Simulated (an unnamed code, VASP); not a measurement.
# Cross-check of SnCl between VASP and the unnamed code, part 2 of 3

Wanted: the spread between two codes on one cell, functional and k mesh. The cell is taken from a series of runs on this material, whose earlier steps may have relaxed, scaled, displaced or heated it; both programs get it as it stands.

VASP 6.6.1 and the unnamed code.

So far: Starting point; the unnamed code: zone-centre phonons, PBEsol.

## Step 3: VASP: zone-centre phonons, PBEsol

Level of this step: PBEsol; plane waves and PAW (Cl, Sn_d) (VASP).

The same cell, functional, mesh and smearing now go to VASP, with its own data sets.

Lines of VASP's logs that name or quote its potential files are left out.

INCAR

```
SYSTEM = SnCl
PREC = Accurate
ENCUT = 500
EDIFF = 1E-08
NELM = 120
ISMEAR = 1
SIGMA = 0.2
LREAL = .FALSE.
ALGO = Normal
GGA = PS
NBANDS = 27
LORBIT = 11
LWAVE = .FALSE.
LCHARG = .FALSE.
ISIF = 2
LDIPOL = .TRUE.
IDIPOL = 3
DIPOL = 0.5 0.5 0.266
LVHAR = .TRUE.
IBRION = 8
LASPH = .TRUE.
GGA_COMPAT = .FALSE.
NELMDL = -8
KPAR = 2
```

POSCAR

```
SnCl
1.0
    4.8312832055      0.0000000000      0.0000000000
   -2.4156416027      4.1840139888      0.0000000000
    0.0000000000      0.0000000000     35.1535216180
Cl Sn
2 2
Direct
    0.9999999999      1.0000000000      0.1891723980
    0.3333333333      0.6666666666      0.3421186119
    0.9999999999      1.0000000000      0.2560806187
    0.3333333333      0.6666666666      0.2752103913
```

KPOINTS

```
Automatic mesh
0
Gamma
12 12 1
0 0 0
```

Potentials, in the order of the species: Cl and Sn_d (PBE family, release 64).

The run is started by

```
> mpirun -np 2 vasp_std
```

What it wrote:

```text
[banner, memory and clock lines left out]
running    2 mpi-ranks, on    1 nodes
 distrk:  each k-point on    1 cores,    2 groups
 distr:  one band on    1 cores,    1 groups

 POSCAR found type information on POSCAR ClSn
 POSCAR found :  2 types and       4 ions
|                                                                             |
|               ----> ADVICE to this user running VASP <----                  |
|                                                                             |
|     You enforced a specific xc type in the INCAR file but a different       |
|     [... a line on the potential file left out ...]
|     I HOPE YOU KNOW WHAT YOU ARE DOING!                                     |
|                                                                             |

 LDA part: xc-table for (Slater+PW92), standard interpolation
 POSCAR, INCAR and KPOINTS ok, starting setup
 FFT: planning ... GRIDC
 FFT: planning ... GRID_SOFT
 FFT: planning ... GRID
 WAVECAR not read
 entering main loop
       N       E                     dE             d eps       ncg     rms          rms(c)
DAV:   1     0.302624614814E+03    0.30262E+03   -0.16756E+04  1346   0.111E+03
DAV:   2     0.362446890616E+02   -0.26638E+03   -0.26091E+03  1290   0.251E+02
DAV:   3    -0.132198578657E+02   -0.49465E+02   -0.49210E+02  1238   0.113E+02
DAV:   4    -0.151293708745E+02   -0.19095E+01   -0.19029E+01  1237   0.282E+01
DAV:   5    -0.151786195739E+02   -0.49249E-01   -0.49234E-01  1478   0.512E+00
DAV:   6    -0.151795746165E+02   -0.95504E-03   -0.95500E-03  1411   0.706E-01
DAV:   7    -0.151795946623E+02   -0.20046E-04   -0.20045E-04  1576   0.902E-02
DAV:   8    -0.151795950299E+02   -0.36766E-06   -0.36694E-06  1488   0.115E-02    0.690E+00
DAV:   9    -0.146684180173E+02    0.51118E+00   -0.79784E-01  1417   0.828E+00    0.451E+00
DAV:  10    -0.146142911749E+02    0.54127E-01   -0.46319E-01  1370   0.490E+00    0.127E+00
DAV:  11    -0.146088519552E+02    0.54392E-02   -0.93985E-02  1341   0.233E+00    0.340E-01
DAV:  12    -0.146097354919E+02   -0.88354E-03   -0.77155E-03  1295   0.475E-01    0.172E-01
DAV:  13    -0.146103475828E+02   -0.61209E-03   -0.23833E-03  1333   0.320E-01    0.869E-02
DAV:  14    -0.146112340966E+02   -0.88651E-03   -0.11522E-03  1134   0.196E-01    0.396E-02
[...]
DAV:  24    -0.146126265981E+02   -0.15275E-05   -0.41513E-09  1070   0.451E-04    0.245E-04
DAV:  25    -0.146126280976E+02   -0.14995E-05   -0.23981E-09   814   0.366E-04    0.702E-05
DAV:  26    -0.146126285945E+02   -0.49691E-06    0.24007E-09   767   0.208E-04    0.693E-05
DAV:  27    -0.146126288086E+02   -0.21403E-06    0.38085E-09   742   0.139E-04    0.425E-05
DAV:  28    -0.146126288712E+02   -0.62598E-07    0.47565E-09   932   0.958E-05    0.944E-06
DAV:  29    -0.146126288986E+02   -0.27428E-07    0.50761E-09   904   0.611E-05    0.230E-05
DAV:  30    -0.146126289162E+02   -0.17599E-07    0.52293E-09   801   0.453E-05    0.103E-05
DAV:  31    -0.146126289235E+02   -0.73596E-08    0.52574E-09   675   0.247E-05
   1 F= -.14612629E+02 E0= -.14612807E+02  d E =0.535698E-03
 Linear response reoptimize wavefunctions to high precision
DAV:   1    -0.146126289286E+02   -0.50541E-08    0.52729E-09   847   0.188E-05
DAV:   2    -0.146126289286E+02    0.21828E-10    0.52788E-09   642   0.981E-06
DAV:   3    -0.146126289286E+02   -0.29104E-10    0.52796E-09   630   0.612E-06
 Linear response DOF=           4
 Linear response progress:
  Degree of freedom:   1/  4
       N       E                     dE             d eps       ncg     rms          rms(c)
RMM:   1    -0.192641057738E+00   -0.19264E+00    0.21685E-02  8322   0.186E+00
RMM:   2    -0.191851510409E+00    0.78955E-03   -0.39104E-03  7036   0.344E-01    0.609E-02
RMM:   3    -0.191898909304E+00   -0.47399E-04   -0.37287E-04  7089   0.115E-01    0.350E-02
RMM:   4    -0.192019873378E+00   -0.12096E-03   -0.93674E-05  7622   0.513E-02    0.119E-02
RMM:   5    -0.192057898575E+00   -0.38025E-04   -0.26091E-06  7487   0.848E-03    0.470E-03
RMM:   6    -0.192061541030E+00   -0.36425E-05   -0.25568E-07  7508   0.285E-03    0.107E-03
RMM:   7    -0.192058441859E+00    0.30992E-05   -0.18923E-09  7545   0.109E-03    0.326E-04
RMM:   8    -0.192059702759E+00   -0.12609E-05    0.93326E-09  7265   0.564E-04    0.953E-05
RMM:   9    -0.192059884033E+00   -0.18127E-06    0.17779E-07  8209   0.192E-04    0.462E-05
RMM:  10    -0.192059888861E+00   -0.48276E-08    0.14626E-07  7383   0.110E-04    0.264E-05
RMM:  11    -0.192059920739E+00   -0.31878E-07    0.10880E-07  8159   0.417E-05    0.893E-06
RMM:  12    -0.192059956410E+00   -0.35670E-07    0.78605E-08  7682   0.217E-05    0.289E-06
RMM:  13    -0.192059942499E+00    0.13911E-07    0.11213E-07  7194   0.922E-06    0.174E-06
RMM:  14    -0.192059935203E+00    0.72959E-08    0.93486E-09  6402   0.376E-06    0.628E-07
 first order change of Fermi-energy  -0.49732E-04
 force on displaced ion       1 direction 1 :  -0.250  -0.000  -0.000
 Linear response progress:
  Degree of freedom:   2/  4
       N       E                     dE             d eps       ncg     rms          rms(c)
RMM:   1    -0.246469192104E+00   -0.24647E+00   -0.11923E-01  2117   0.294E+00
RMM:   2    -0.207676875958E+00    0.38792E-01   -0.18631E-02  1723   0.115E+00    0.215E-01
RMM:   3    -0.207828511090E+00   -0.15164E-03   -0.16205E-03  1730   0.421E-01    0.105E-01
RMM:   4    -0.207985422003E+00   -0.15691E-03   -0.41970E-04  1892   0.179E-01    0.323E-02
RMM:   5    -0.208048896602E+00   -0.63475E-04   -0.16375E-04  1979   0.575E-02    0.120E-02
RMM:   6    -0.208021300281E+00    0.27596E-04    0.13212E-04  1899   0.196E-02    0.698E-03
RMM:   7    -0.208065587100E+00   -0.44287E-04   -0.45193E-05  1848   0.127E-02    0.219E-03
RMM:   8    -0.208072284960E+00   -0.66979E-05    0.10670E-05  1990   0.445E-03    0.150E-03
RMM:   9    -0.208093970169E+00   -0.21685E-04   -0.25228E-06  1728   0.339E-03    0.708E-04
RMM:  10    -0.208094247657E+00   -0.27749E-06    0.18618E-06  1884   0.110E-03    0.439E-04
RMM:  11    -0.208105987345E+00   -0.11740E-04   -0.25696E-06  1833   0.164E-03    0.320E-04
RMM:  12    -0.208109247667E+00   -0.32603E-05   -0.45298E-07  1987   0.708E-04    0.140E-04
RMM:  13    -0.208113128965E+00   -0.38813E-05   -0.10050E-06  1821   0.732E-04    0.729E-05
RMM:  14    -0.208113910439E+00   -0.78147E-06   -0.61712E-07  1980   0.305E-04    0.675E-05
RMM:  15    -0.208114432467E+00   -0.52203E-06   -0.15518E-07  2025   0.262E-04    0.257E-05
RMM:  16    -0.208114612167E+00   -0.17970E-06   -0.10651E-08  2064   0.817E-05    0.175E-05
RMM:  17    -0.208114655694E+00   -0.43527E-07   -0.26344E-07  1928   0.106E-04    0.961E-06
RMM:  18    -0.208114462244E+00    0.19345E-06    0.17998E-07  1929   0.655E-05    0.992E-06
RMM:  19    -0.208114286633E+00    0.17561E-06   -0.70020E-08  1917   0.554E-05    0.384E-06
RMM:  20    -0.208114216294E+00    0.70340E-07    0.94917E-08  2015   0.187E-05    0.167E-06
RMM:  21    -0.208114098165E+00    0.11813E-06   -0.46091E-09  1865   0.202E-05    0.194E-06
RMM:  22    -0.208114057790E+00    0.40375E-07    0.31525E-08  1943   0.831E-06    0.987E-07
RMM:  23    -0.208114045431E+00    0.12360E-07   -0.20102E-08  1700   0.676E-06    0.333E-07
RMM:  24    -0.208114042865E+00    0.25659E-08    0.14221E-08  1695   0.441E-06    0.392E-07
 first order change of Fermi-energy   0.16882E+01
 force on displaced ion       1 direction 3 :   0.000  -0.000 -16.119
 Linear response progress:
  Degree of freedom:   3/  4
       N       E                     dE             d eps       ncg     rms          rms(c)
RMM:   1    -0.212500946137E+00   -0.21250E+00    0.75385E-01  4995   0.117E+01
RMM:   2    -0.219120321926E+00   -0.66194E-02   -0.21333E-02  7118   0.953E-01    0.777E-02
RMM:   3    -0.219212368756E+00   -0.92047E-04   -0.16843E-03  7657   0.254E-01    0.399E-02
RMM:   4    -0.219084128384E+00    0.12824E-03   -0.11985E-04  7726   0.815E-02    0.178E-02
RMM:   5    -0.219040434803E+00    0.43694E-04   -0.24899E-05  7582   0.325E-02    0.347E-03
RMM:   6    -0.219042091871E+00   -0.16571E-05   -0.53716E-06  7840   0.114E-02    0.156E-03
RMM:   7    -0.219045082771E+00   -0.29909E-05   -0.20520E-06  7762   0.467E-03    0.326E-04
RMM:   8    -0.219044262638E+00    0.82013E-06    0.58728E-07  8134   0.198E-03    0.299E-04
RMM:   9    -0.219043756851E+00    0.50579E-06    0.12996E-06  7694   0.107E-03    0.127E-04
RMM:  10    -0.219043920734E+00   -0.16388E-06    0.13478E-07  8324   0.485E-04    0.346E-05
RMM:  11    -0.219043923307E+00   -0.25738E-08    0.24846E-07  8378   0.225E-04    0.188E-05
RMM:  12    -0.219043886419E+00    0.36888E-07    0.16211E-07  8109   0.115E-04    0.104E-05
RMM:  13    -0.219043847681E+00    0.38738E-07    0.21549E-07  8025   0.532E-05    0.245E-06
RMM:  14    -0.219043846465E+00    0.12159E-08    0.57770E-08  8572   0.231E-05    0.164E-06
 first order change of Fermi-energy  -0.26067E-04
 force on displaced ion       3 direction 1 :  -7.055  -0.000   0.000
 Linear response progress:
  Degree of freedom:   4/  4
       N       E                     dE             d eps       ncg     rms          rms(c)
RMM:   1    -0.252545325354E+00   -0.25255E+00    0.97238E-01  1371   0.111E+01
RMM:   2    -0.235169029679E+00    0.17376E-01   -0.37057E-02  1780   0.151E+00    0.326E-01
RMM:   3    -0.228914918710E+00    0.62541E-02   -0.95765E-03  1897   0.628E-01    0.161E-01
RMM:   4    -0.228084678722E+00    0.83024E-03   -0.10986E-03  2142   0.189E-01    0.796E-02
RMM:   5    -0.227840022016E+00    0.24466E-03   -0.64112E-04  2040   0.106E-01    0.394E-02
RMM:   6    -0.227889772716E+00   -0.49751E-04   -0.19511E-04  2024   0.505E-02    0.211E-02
RMM:   7    -0.227977656759E+00   -0.87884E-04   -0.14525E-04  1967   0.364E-02    0.550E-03
RMM:   8    -0.227987328799E+00   -0.96720E-05   -0.60753E-05  1961   0.179E-02    0.334E-03
RMM:   9    -0.228004362052E+00   -0.17033E-04   -0.28558E-05  1953   0.105E-02    0.168E-03
RMM:  10    -0.228011864188E+00   -0.75021E-05   -0.18427E-05  1975   0.570E-03    0.104E-03
RMM:  11    -0.228019583124E+00   -0.77189E-05   -0.57323E-06  1885   0.393E-03    0.492E-04
RMM:  12    -0.228023482079E+00   -0.38990E-05   -0.41013E-06  2056   0.207E-03    0.320E-04
RMM:  13    -0.228026652663E+00   -0.31706E-05   -0.25416E-06  1823   0.154E-03    0.176E-04
RMM:  14    -0.228027616081E+00   -0.96342E-06   -0.38425E-07  2037   0.764E-04    0.147E-04
RMM:  15    -0.228028896648E+00   -0.12806E-05   -0.34420E-07  2095   0.500E-04    0.542E-05
RMM:  16    -0.228029339413E+00   -0.44277E-06   -0.25772E-07  2080   0.274E-04    0.413E-05
RMM:  17    -0.228029760881E+00   -0.42147E-06   -0.16050E-08  2090   0.240E-04    0.174E-05
RMM:  18    -0.228029758403E+00    0.24774E-08    0.25027E-08  2059   0.113E-04    0.107E-05
 first order change of Fermi-energy  -0.26460E+01
 force on displaced ion       3 direction 3 :   0.000   0.000  -9.235
 Linear response finished
```

Hardware: 2 MPI ranks of Intel Xeon Platinum 8375C at 2.90GHz (Ice Lake), shared host.

## A fault in the set-up: the dipole correction in a response run

The input of VASP's phonon run in step 3 combines linear response (IBRION = 8) with the dipole correction (LDIPOL). VASP doesn't warn of that, but in this version the combination can spoil the modes that move atoms along the normal. The modes show it: a free slab can be moved in any direction at no cost, so three of them must be zero, yet only two lie within 10 cm⁻¹ of zero.

The rerun leaves the dipole correction out. Changes to INCAR:

```diff
-LDIPOL = .TRUE.
-IDIPOL = 3
-DIPOL = 0.5 0.5 0.266
-LVHAR = .TRUE.
-KPAR = 2
+KPAR = 8
```

KPAR shares the k points among the ranks. The runs side by side:

| run | LDIPOL |
| --- | --- |
| first run | on |
| rerun | off |
| finite displacements | on |

The modes in cm⁻¹, with imaginary ones negative and each column sorted, so that a row need not be the same vibration throughout:

| no. | first run | rerun | finite displacements |
| --- | --- | --- | --- |
| 1 | -83.5 | -2.0 | -2.0 |
| 2 | -2.0 | -2.0 | -2.0 |
| 3 | -2.0 | -0.3 | -0.2 |
| 4 | 27.8 | 27.8 | 29.5 |
| 5 | 27.8 | 27.8 | 29.5 |
| 6 | 52.6 | 52.6 | 53.9 |
| 7 | 52.6 | 52.6 | 53.9 |
| 8 | 100.1 | 100.1 | 100.4 |
| 9 | 180.6 | 180.6 | 180.8 |
| 10 | 180.6 | 180.6 | 180.8 |
| 11 | 355.3 | 355.3 | 355.4 |
| 12 | 400.3 | 368.2 | 368.2 |

Finite displacements (IBRION = 6) are an independent check, and do work with the dipole correction. Row by row, the rerun and that check differ by at most 1.7 cm⁻¹. The first run was on 2 MPI ranks of Intel Xeon Platinum 8375C at 2.90GHz (Ice Lake), shared host. The new runs used another build of VASP 6.6.1, on 8 MPI ranks of AMD EPYC (Zen 4) in a virtual machine, shared host.

Row by row, the first run and the rerun differ most at no. 1 (-83.5 against -2.0 cm⁻¹) and no. 12 (400.3 against 368.2 cm⁻¹). These values supersede the first ones. Other numbers and conclusions above still rest on the first settings, and may be off too.

[end of part 2 of 3]

[Lines on the potential files, build, host, timing and source positions are cut from VASP's logs without a mark.]

[Logs are printed without paths, hosts, clocks, repeated set-up lines and the standing remarks that a program may print on its own settings, such as how far it seeks lower states.]

[Hosts, paths, dates, database ids (printed as entryN), source tags and the programs' standing remarks are cut or masked in the printed files.]

[VASP runs that did not converge can be left out without a line of their own.]
